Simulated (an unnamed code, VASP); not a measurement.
# Cross-check of CdTe between VASP and the unnamed code, part 2 of 2

One calculation is typed for both programs; each brings its own data sets. How far apart do they land? The cell is taken from a series of runs on this material, whose earlier steps may have relaxed, scaled, displaced or heated it; both programs get it as it stands.

VASP 6.6.1 and the unnamed code.

So far: The structure; the unnamed code: dielectric response, r2SCAN.

## 3. VASP: dielectric response, r2SCAN

Level of this step: r2SCAN; plane waves and PAW (Cd, Te) (VASP).

The same cell, functional and mesh now go to VASP, with its own data sets.

Lines of VASP's logs that name or quote its potential files are left out.

File INCAR:

```
SYSTEM = CdTe
PREC = Accurate
ENCUT = 440
EDIFF = 1E-08
NELM = 120
ISMEAR = 0
SIGMA = 0.01
LREAL = .FALSE.
ALGO = Normal
METAGGA = R2SCAN
LASPH = .TRUE.
NBANDS = 15
LORBIT = 11
LWAVE = .FALSE.
LCHARG = .FALSE.
ISIF = 2
LCALCEPS = .TRUE.
LPEAD = .TRUE.
GGA_COMPAT = .FALSE.
EFERMI = MIDGAP
LMIXTAU = .TRUE.
KPAR = 2
```

File POSCAR:

```
CdTe
1.0
    0.0000000000      3.2400000000      3.2400000000
    3.2400000000      0.0000000000      3.2400000000
    3.2400000000      3.2400000000      0.0000000000
Cd Te
1 1
Direct
    0.0000000000      0.0000000000      0.0000000000
    0.2500000000      0.2500000000      0.2500000000
```

File KPOINTS:

```
Automatic mesh
0
Gamma
6 6 6
0 0 0
```

The projector-augmented-wave data sets are Cd and Te (PBE family, release 64).

Started as:

```console
$ mpirun -np 2 vasp_std
```

Numbers of over 12 decimals in the logs are rounded to 6 here.

Log:

```text
[banner, memory and clock lines left out]
running    2 mpi-ranks, on    1 nodes
 distrk:  each k-point on    1 cores,    2 groups
 distr:  one band on    1 cores,    1 groups

 POSCAR found type information on POSCAR CdTe
 POSCAR found :  2 types and       2 ions
|                                                                             |
|               ----> ADVICE to this user running VASP <----                  |
|                                                                             |
|     You enforced a specific xc type in the INCAR file but a different       |
|     [... a line on the potential file left out ...]
|     I HOPE YOU KNOW WHAT YOU ARE DOING!                                     |
|                                                                             |

 LDA part: xc-table for (None), standard interpolation
 POSCAR, INCAR and KPOINTS ok, starting setup
 FFT: planning ... GRIDC
 FFT: planning ... GRID_SOFT
 FFT: planning ... GRID
 WAVECAR not read
 entering main loop
       N       E                     dE             d eps       ncg     rms          rms(c)
DAV:   1     0.514677000389E+02    0.51468E+02   -0.78804E+03   480   0.939E+02
DAV:   2    -0.477096736273E+02   -0.99177E+02   -0.95168E+02   564   0.245E+02
DAV:   3    -0.511651398547E+02   -0.34555E+01   -0.34511E+01   585   0.480E+01
DAV:   4    -0.511918937471E+02   -0.26754E-01   -0.26753E-01   712   0.381E+00
DAV:   5    -0.511920400482E+02   -0.14630E-03   -0.14630E-03   620   0.204E-01    0.554E+00
DAV:   6    -0.468523376803E+02    0.43397E+01   -0.30373E+00   487   0.236E+01    0.710E+00
DAV:   7    -0.466273462365E+02    0.22499E+00   -0.21206E-01   515   0.536E+00    0.458E+00
DAV:   8    -0.467451175882E+02   -0.11777E+00   -0.17802E-01   501   0.391E+00    0.920E-01
DAV:   9    -0.465470957038E+02    0.19802E+00   -0.21667E-01   480   0.369E+00    0.544E-01
DAV:  10    -0.466106800491E+02   -0.63584E-01   -0.35608E-02   480   0.158E+00    0.332E-01
DAV:  11    -0.466221137657E+02   -0.11434E-01   -0.12200E-02   480   0.100E+00    0.653E-02
DAV:  12    -0.466232243285E+02   -0.11106E-02   -0.87929E-04   550   0.294E-01    0.609E-02
DAV:  13    -0.466248730062E+02   -0.16487E-02   -0.55544E-03   487   0.678E-01    0.567E-02
DAV:  14    -0.466226187904E+02    0.22542E-02   -0.10456E-03   550   0.247E-01    0.421E-02
[...]
DAV:  20    -0.466263117066E+02   -0.79169E-06   -0.48442E-07   522   0.753E-03    0.558E-03
DAV:  21    -0.466263116540E+02    0.52609E-07   -0.10536E-07   522   0.339E-03    0.229E-03
DAV:  22    -0.466263121347E+02   -0.48068E-06   -0.57641E-08   508   0.245E-03    0.294E-04
DAV:  23    -0.466263120828E+02    0.51939E-07   -0.82708E-09   387   0.110E-03    0.184E-04
DAV:  24    -0.466263122927E+02   -0.20996E-06   -0.12850E-08   380   0.148E-03    0.100E-04
DAV:  25    -0.466263121818E+02    0.11097E-06   -0.29884E-09   268   0.761E-04    0.708E-05
DAV:  26    -0.466263122036E+02   -0.21797E-07   -0.21064E-10   282   0.164E-04    0.347E-05
DAV:  27    -0.466263121991E+02    0.44745E-08   -0.14173E-11   254   0.358E-05
|                                                                             |
|           W    W    AA    RRRRR   N    N  II  N    N   GGGG   !!!           |
|           W    W   A  A   R    R  NN   N  II  NN   N  G    G  !!!           |
|           W    W  A    A  R    R  N N  N  II  N N  N  G       !!!           |
|           W WW W  AAAAAA  RRRRR   N  N N  II  N  N N  G  GGG   !            |
|           WW  WW  A    A  R   R   N   NN  II  N   NN  G    G                |
|           W    W  A    A  R    R  N    N  II  N    N   GGGG   !!!           |
|                                                                             |
|     One or more components of EFIELD_PEAD are too large for comfort. In     |
|     all probability, you are too near to the onset of Zener tunneling.      |
|                                                                             |
|          e |E dot A_1| =  0.00000 > 1/10, E_g/N_1 =  0.02122                |
|          e |E dot A_2| =  0.03240 > 1/10, E_g/N_2 =  0.02122                |
|          e |E dot A_3| =  0.03240 > 1/10, E_g/N_3 =  0.02122                |
|                                                                             |
|     Possible SOLUTIONS:                                                     |
[...]
DMP:   5    -0.466266371952E+02   -0.76315E-05   -0.55242E-05  1020   0.810E-05   0.110E-04
 p_tot=(  0.974E+01  0.976E+01  0.974E+01 )
dp_tot=(  0.225E-04  0.226E-01  0.225E-04 )  diag[e(oo)]=(    ---    7.02226    ---   )
DMP:   6    -0.466266410621E+02   -0.38669E-05   -0.29440E-05  1020   0.450E-05   0.551E-05
 p_tot=(  0.974E+01  0.976E+01  0.974E+01 )
dp_tot=(  0.215E-04  0.230E-01  0.215E-04 )  diag[e(oo)]=(    ---    7.11674    ---   )
DMP:   7    -0.466266431858E+02   -0.21238E-05   -0.16658E-05  1020   0.248E-05   0.325E-05
 p_tot=(  0.974E+01  0.976E+01  0.974E+01 )
dp_tot=(  0.208E-04  0.232E-01  0.208E-04 )  diag[e(oo)]=(    ---    7.16465    ---   )
DMP:   8    -0.466266444009E+02   -0.12151E-05   -0.91034E-06  1020   0.129E-05   0.190E-05
 p_tot=(  0.974E+01  0.976E+01  0.974E+01 )
dp_tot=(  0.204E-04  0.233E-01  0.204E-04 )  diag[e(oo)]=(    ---    7.19071    ---   )
[...]
p_tot=(  0.974E+01  0.977E+01  0.974E+01 )
dp_tot=(  0.206E-04  0.234E-01  0.206E-04 )  diag[e(oo)]=(    ---    7.23791    ---   )
|                                                                             |
|           W    W    AA    RRRRR   N    N  II  N    N   GGGG   !!!           |
|           W    W   A  A   R    R  NN   N  II  NN   N  G    G  !!!           |
|           W    W  A    A  R    R  N N  N  II  N N  N  G       !!!           |
|           W WW W  AAAAAA  RRRRR   N  N N  II  N  N N  G  GGG   !            |
|           WW  WW  A    A  R   R   N   NN  II  N   NN  G    G                |
|           W    W  A    A  R    R  N    N  II  N    N   GGGG   !!!           |
|                                                                             |
|     One or more components of EFIELD_PEAD are too large for comfort. In     |
|     all probability, you are too near to the onset of Zener tunneling.      |
|                                                                             |
|          e |E dot A_1| =  0.03240 > 1/10, E_g/N_1 =  0.02122                |
|          e |E dot A_2| =  0.03240 > 1/10, E_g/N_2 =  0.02122                |
|          e |E dot A_3| =  0.00000 > 1/10, E_g/N_3 =  0.02122                |
|                                                                             |
|     Possible SOLUTIONS:                                                     |
|      ) Choose a smaller electric field.                                     |
|      ) Use a less dense grid of k-points.                                   |
|                                                                             |

       N       E                     dE             d eps       ncg     rms          rms(c)
SDA:   1    -0.466263122097E+02    0.33386E-03   -0.20236E-10  1020   0.506E-10   0.000E+00
DMP:   2    -0.466263122003E+02    0.94581E-08   -0.16190E-11  1020   0.120E-10  -0.209E-10
 final diagonalization occupied
 p_tot=(  0.974E+01  0.974E+01  0.974E+01 )
       N       E                     dE             d eps       ncg     rms          rms(c)
 p_tot=(  0.974E+01  0.974E+01  0.974E+01 )
dp_tot=(  0.000E+00  0.000E+00  0.000E+00 )  diag[e(oo)]=(    ---      ---    1.00000 )
SDA:   1    -0.466265285667E+02   -0.21636E-03   -0.68128E-04  1020   0.170E-03   0.000E+00
 p_tot=(  0.974E+01  0.974E+01  0.975E+01 )
dp_tot=(  0.791E-05  0.791E-05  0.681E-02 )  diag[e(oo)]=(    ---      ---    2.81228 )
DMP:   2    -0.466265821527E+02   -0.53586E-04   -0.46820E-04  1020   0.663E-04   0.976E-04
 p_tot=(  0.974E+01  0.974E+01  0.976E+01 )
dp_tot=(  0.163E-04  0.163E-04  0.143E-01 )  diag[e(oo)]=(    ---      ---    4.79250 )
DMP:   3    -0.466266148750E+02   -0.32722E-04   -0.21009E-04  1020   0.283E-04   0.466E-04
 p_tot=(  0.974E+01  0.974E+01  0.976E+01 )
dp_tot=(  0.213E-04  0.214E-04  0.193E-01 )  diag[e(oo)]=(    ---      ---    6.12518 )
DMP:   4    -0.466266295639E+02   -0.14689E-04   -0.10869E-04  1020   0.163E-04   0.209E-04
 p_tot=(  0.974E+01  0.974E+01  0.976E+01 )
dp_tot=(  0.228E-04  0.229E-04  0.217E-01 )  diag[e(oo)]=(    ---      ---    6.77355 )
DMP:   5    -0.466266371955E+02   -0.76316E-05   -0.55242E-05  1020   0.810E-05   0.110E-04
 p_tot=(  0.974E+01  0.974E+01  0.976E+01 )
dp_tot=(  0.224E-04  0.224E-04  0.226E-01 )  diag[e(oo)]=(    ---      ---    7.02225 )
DMP:   6    -0.466266410623E+02   -0.38668E-05   -0.29440E-05  1020   0.450E-05   0.551E-05
 p_tot=(  0.974E+01  0.974E+01  0.976E+01 )
dp_tot=(  0.215E-04  0.215E-04  0.230E-01 )  diag[e(oo)]=(    ---      ---    7.11673 )
DMP:   7    -0.466266431860E+02   -0.21238E-05   -0.16658E-05  1020   0.248E-05   0.325E-05
 p_tot=(  0.974E+01  0.974E+01  0.976E+01 )
dp_tot=(  0.208E-04  0.208E-04  0.232E-01 )  diag[e(oo)]=(    ---      ---    7.16465 )
DMP:   8    -0.466266444010E+02   -0.12149E-05   -0.91035E-06  1020   0.129E-05   0.190E-05
 p_tot=(  0.974E+01  0.974E+01  0.976E+01 )
dp_tot=(  0.204E-04  0.205E-04  0.233E-01 )  diag[e(oo)]=(    ---      ---    7.19070 )
DMP:   9    -0.466266450651E+02   -0.66411E-06   -0.48457E-06  1020   0.671E-06   0.104E-05
 p_tot=(  0.974E+01  0.974E+01  0.976E+01 )
dp_tot=(  0.203E-04  0.203E-04  0.233E-01 )  diag[e(oo)]=(    ---      ---    7.20100 )
DMP:  10    -0.466266454230E+02   -0.35793E-06   -0.27626E-06  1020   0.391E-06   0.577E-06
 p_tot=(  0.974E+01  0.974E+01  0.976E+01 )
dp_tot=(  0.203E-04  0.203E-04  0.233E-01 )  diag[e(oo)]=(    ---      ---    7.20431 )
DMP:  11    -0.466266456381E+02   -0.21513E-06   -0.18074E-06  1020   0.252E-06   0.384E-06
 p_tot=(  0.974E+01  0.974E+01  0.976E+01 )
dp_tot=(  0.203E-04  0.204E-04  0.233E-01 )  diag[e(oo)]=(    ---      ---    7.20801 )
DMP:  12    -0.466266457861E+02   -0.14792E-06   -0.12318E-06  1020   0.159E-06   0.287E-06
 p_tot=(  0.974E+01  0.974E+01  0.976E+01 )
dp_tot=(  0.204E-04  0.204E-04  0.234E-01 )  diag[e(oo)]=(    ---      ---    7.21401 )
DMP:  13    -0.466266458893E+02   -0.10323E-06   -0.81766E-07  1020   0.969E-07   0.207E-06
 p_tot=(  0.974E+01  0.974E+01  0.977E+01 )
dp_tot=(  0.205E-04  0.205E-04  0.234E-01 )  diag[e(oo)]=(    ---      ---    7.22076 )
DMP:  14    -0.466266459585E+02   -0.69165E-07   -0.52896E-07  1020   0.589E-07   0.141E-06
 p_tot=(  0.974E+01  0.974E+01  0.977E+01 )
dp_tot=(  0.205E-04  0.205E-04  0.234E-01 )  diag[e(oo)]=(    ---      ---    7.22657 )
DMP:  15    -0.466266460040E+02   -0.45524E-07   -0.34582E-07  1020   0.374E-07   0.944E-07
 p_tot=(  0.974E+01  0.974E+01  0.977E+01 )
dp_tot=(  0.205E-04  0.206E-04  0.234E-01 )  diag[e(oo)]=(    ---      ---    7.23078 )
DMP:  16    -0.466266460342E+02   -0.30245E-07   -0.23111E-07  1020   0.244E-07   0.642E-07
 p_tot=(  0.974E+01  0.974E+01  0.977E+01 )
dp_tot=(  0.206E-04  0.206E-04  0.234E-01 )  diag[e(oo)]=(    ---      ---    7.23353 )
DMP:  17    -0.466266460546E+02   -0.20341E-07   -0.15729E-07  1020   0.163E-07   0.442E-07
 p_tot=(  0.974E+01  0.974E+01  0.977E+01 )
dp_tot=(  0.206E-04  0.206E-04  0.234E-01 )  diag[e(oo)]=(    ---      ---    7.23528 )
DMP:  18    -0.466266460687E+02   -0.14154E-07   -0.10938E-07  1020   0.112E-07   0.310E-07
 p_tot=(  0.974E+01  0.974E+01  0.977E+01 )
dp_tot=(  0.206E-04  0.206E-04  0.234E-01 )  diag[e(oo)]=(    ---      ---    7.23657 )
DMP:  19    -0.466266460785E+02   -0.97618E-08   -0.76257E-08  1020   0.765E-08   0.220E-07
 final diagonalization full
 p_tot=(  0.974E+01  0.974E+01  0.977E+01 )
dp_tot=(  0.206E-04  0.206E-04  0.234E-01 )  diag[e(oo)]=(    ---      ---    7.23790 )
   1 F= -.46626646E+02 E0= -.46626646E+02  d E =0.000000E+00
```

Parts of OUTCAR (step 3):

```text
ion  position               nearest neighbor table
   1  0.000  0.000  0.000-   2 2.81   2 2.81   2 2.81   2 2.81
   2  0.250  0.250  0.250-   1 2.81   1 2.81   1 2.81   1 2.81

  LATTYP: Found a face centered cubic cell.
 ALAT       =     6.4800000000

 Subroutine GETGRP returns: Found 24 space group operations
 (whereof 24 operations were pure point group operations)

The static configuration has the point symmetry T_d .

 Found     16 irreducible k-points:

   k-points           NKPTS =     16   k-points in BZ     NKDIM =     16   number of bands    NBANDS=     15

   dimension x,y,z NGX =    32 NGY =   32 NGZ =   32
   dimension x,y,z NGXF=    64 NGYF=   64 NGZF=   64

   ENCUT  =  440.0 eV  32.34 Ry    5.69 a.u.   7.84  7.84  7.84*2*pi/ulx,y,z

   NELECT =      18.0000    total number of electrons

 k-points in reciprocal lattice and weights: Automatic mesh
   0.00000000  0.00000000  0.00000000       0.005
   0.16666667  0.00000000  0.00000000       0.037
   0.33333333  0.00000000  0.00000000       0.037
   0.50000000  0.00000000  0.00000000       0.019
   0.16666667  0.16666667  0.00000000       0.028
   0.33333333  0.16666667  0.00000000       0.111
   0.50000000  0.16666667  0.00000000       0.111
  -0.33333333  0.16666667  0.00000000       0.111
  -0.16666667  0.16666667  0.00000000       0.056
[...]
-0.33333333  0.33333333  0.16666667       0.111
  -0.33333333  0.50000000  0.16666667       0.056

 average (electrostatic) potential at core
       1 -44.6112       2 -96.3096

            Ionic dipole moment: p[ion]=(     9.72000     9.72000     9.72000 ) |e| Angst

 Total electronic dipole moment: p[elc]=(     0.02166     0.02166     0.04509 ) |e| Angst

 MACROSCOPIC STATIC DIELECTRIC TENSOR (including local field effects)
 ------------------------------------------------------
           7.237905     0.000000    -0.000000
          -0.000000     7.237905     0.000000
          -0.000000    -0.000000     7.237905
 ------------------------------------------------------

 PIEZOELECTRIC TENSOR (including local field effects) (C/m^2)
          XX          YY          ZZ          XY          YZ          ZX
  --------------------------------------------------------------------------------
  x     0.00000     0.00000     0.00000     0.00000    -0.57940    -0.00000
  y     0.00000    -0.00000     0.00000     0.00000     0.00000    -0.57940
  z     0.00000     0.00000     0.00000    -0.57940    -0.00000    -0.00000

 BORN EFFECTIVE CHARGES (including local field effects) (in |e|, cummulative output)
 ---------------------------------------------------------------------------------
 ion    1
    1     2.17504     0.00000    -0.00000
    2     0.00000     2.17504     0.00000
    3    -0.00000     0.00000     2.17504
 ion    2
    1    -2.17504    -0.00000     0.00000
    2    -0.00000    -2.17504    -0.00000
    3    -0.00000    -0.00000    -2.17504

  Total        0.6639097      0.6639097      0.6639097     -0.0000000      0.0000000      0.0000000
  in kB       15.6370420     15.6370420     15.6370420     -0.0000000      0.0000000      0.0000000
  external PRESSURE =      15.6370420 kB  Pullay stress =       0.0000000 kB

  energy-cutoff  :      440.00
  volume of cell :       68.02
      direct lattice vectors                 reciprocal lattice vectors
     0.000000000  3.240000000  3.240000000    -0.154320988  0.154320988  0.154320988
     3.240000000  0.000000000  3.240000000     0.154320988 -0.154320988  0.154320988
     3.240000000  3.240000000  0.000000000     0.154320988  0.154320988 -0.154320988

 POSITION                                       TOTAL-FORCE (eV/Angst)
 -----------------------------------------------------------------------------------
      0.00000      0.00000      0.00000        -0.000000     -0.000000     -0.000000
      1.62000      1.62000      1.62000         0.000000      0.000000      0.000000
 -----------------------------------------------------------------------------------
    total drift:                               -0.000000     -0.000000     -0.000000
```

The log warns that the applied field is near the limit of Zener tunnelling for this mesh, so the response is less certain.

## 4. Side by side

Known differences besides the potentials themselves: VASP keeps PBE cores, the unnamed code makes them for the functional; fixed occupations in the unnamed code, narrow Gaussian smearing in VASP; VASP's response is taken on the typed mesh, the unnamed code refines its own for the field response alone; the data sets hold 36 valence electrons in the unnamed code (on its default PAW (the set named soft_2) files) and 18 in VASP; the cutoff is 500 eV in the unnamed code and 440 eV in VASP; VASP takes ε∞ from a finite field, the unnamed code from linear response. Total energies have different zeros and are not compared.

Both answers:

```
quantity  unnamed  VASP  difference
   ε∞ xx    7.45  7.24     +2.94 %
   ε∞ yy    7.45  7.24     +2.94 %
   ε∞ zz    7.45  7.24     +2.94 %
```

## 5. Results

- difference in ε∞ xx (dielectric response, r2SCAN): 2.9 %

In words: The difference in ε∞ xx is 2.9 % (dielectric response, r2SCAN), within the 5 % picked in this series as the mark of a large difference. The data sets hold unlike numbers of valence electrons (36 in the unnamed code and 18 in VASP), so part of the differences may come from the potentials. Such differences can come from data sets, numerical settings and the points named under the comparisons, not from the functional's error against experiment.

## A check: the field's strength, and how tightly its response was converged

The log of VASP's dielectric run in step 3 has this warning:

```text
 -----------------------------------------------------------------------------
|                                                                             |
|           W    W    AA    RRRRR   N    N  II  N    N   GGGG   !!!           |
|           W    W   A  A   R    R  NN   N  II  NN   N  G    G  !!!           |
|           W    W  A    A  R    R  N N  N  II  N N  N  G       !!!           |
|           W WW W  AAAAAA  RRRRR   N  N N  II  N  N N  G  GGG   !            |
|           WW  WW  A    A  R   R   N   NN  II  N   NN  G    G                |
|           W    W  A    A  R    R  N    N  II  N    N   GGGG   !!!           |
|                                                                             |
|     One or more components of EFIELD_PEAD are too large for comfort. In     |
|     all probability, you are too near to the onset of Zener tunneling.      |
|                                                                             |
|          e |E dot A_1| =  0.00000 > 1/10, E_g/N_1 =  0.02122                |
|          e |E dot A_2| =  0.03240 > 1/10, E_g/N_2 =  0.02122                |
|          e |E dot A_3| =  0.03240 > 1/10, E_g/N_3 =  0.02122                |
|                                                                             |
|     Possible SOLUTIONS:                                                     |
|      ) Choose a smaller electric field.                                     |
|      ) Use a less dense grid of k-points.                                   |
|                                                                             |
 -----------------------------------------------------------------------------
```

A finite field only has a stable state while its potential drop over the cells that the k mesh samples stays well below the gap. This field is past VASP's margin for that.

The rerun applies a weaker field. A weak field changes the energy so little that EDIFF has to be far tighter too. Changes to INCAR:

```diff
-EDIFF = 1E-08
+EDIFF = 1E-11
-NELM = 120
+NELM = 500
+EFIELD_PEAD = 0.002 0.002 0.002
```

VASP rounds the bands to 16 for these ranks. The runs of the test:

| run | field (eV/Å) | ε∞ xx | Born charge xx of the first Cd (e) | Born charge xx of the first Te (e) |
| --- | --- | --- | --- | --- |
| first run | 0.01 | 7.238 | 2.175 | -2.175 |
| tighter thresholds | 0.01 | 7.253 | 2.179 | -2.179 |
| test | 0.004 | 7.252 | 2.179 | -2.179 |
| rerun | 0.002 | 7.252 | 2.178 | -2.178 |

The last step of the series changes these results by at most 0.001 in ε∞ and 0.001 e, which is about how well the rerun is converged in this setting. The warning on the field is gone from the rerun's log. The first run was on 2 MPI ranks of Intel Xeon at 2.80GHz (Skylake/Cascade Lake), shared host. The new runs used another build of VASP 6.6.1, on 4 MPI ranks of AMD EPYC (Zen 3) in a virtual machine, shared host.

ε∞ xx goes from 7.238 to 7.252 (+0.2 %) and the Born charge xx of the first Cd goes from 2.175 to 2.178 e (+0.2 %). The second row already has most of that change, so it comes mainly from how the first run was converged. The piezoelectric tensor changes by up to 3.4 % of its largest element. The other numbers above are still those of the first settings.

Beside the unnamed code, whose run is unchanged (differences are the unnamed code less VASP):

| quantity | unnamed code | VASP, first | VASP, rerun | difference, first | difference, rerun |
| --- | --- | --- | --- | --- | --- |
| ε∞ xx | 7.450 | 7.238 | 7.252 | +0.213 | +0.199 |

[Lines on the potential files, build, host, timing and source positions are cut from VASP's logs without a mark.]

[Logs are printed without paths, hosts, clocks, repeated set-up lines and the standing remarks that a program may print on its own settings, such as how far it seeks lower states.]

[Hosts, paths, dates, database ids (printed as entryN), source tags and the programs' standing remarks are cut or masked in the printed files.]

[VASP runs that did not converge can be left out without a line of their own.]
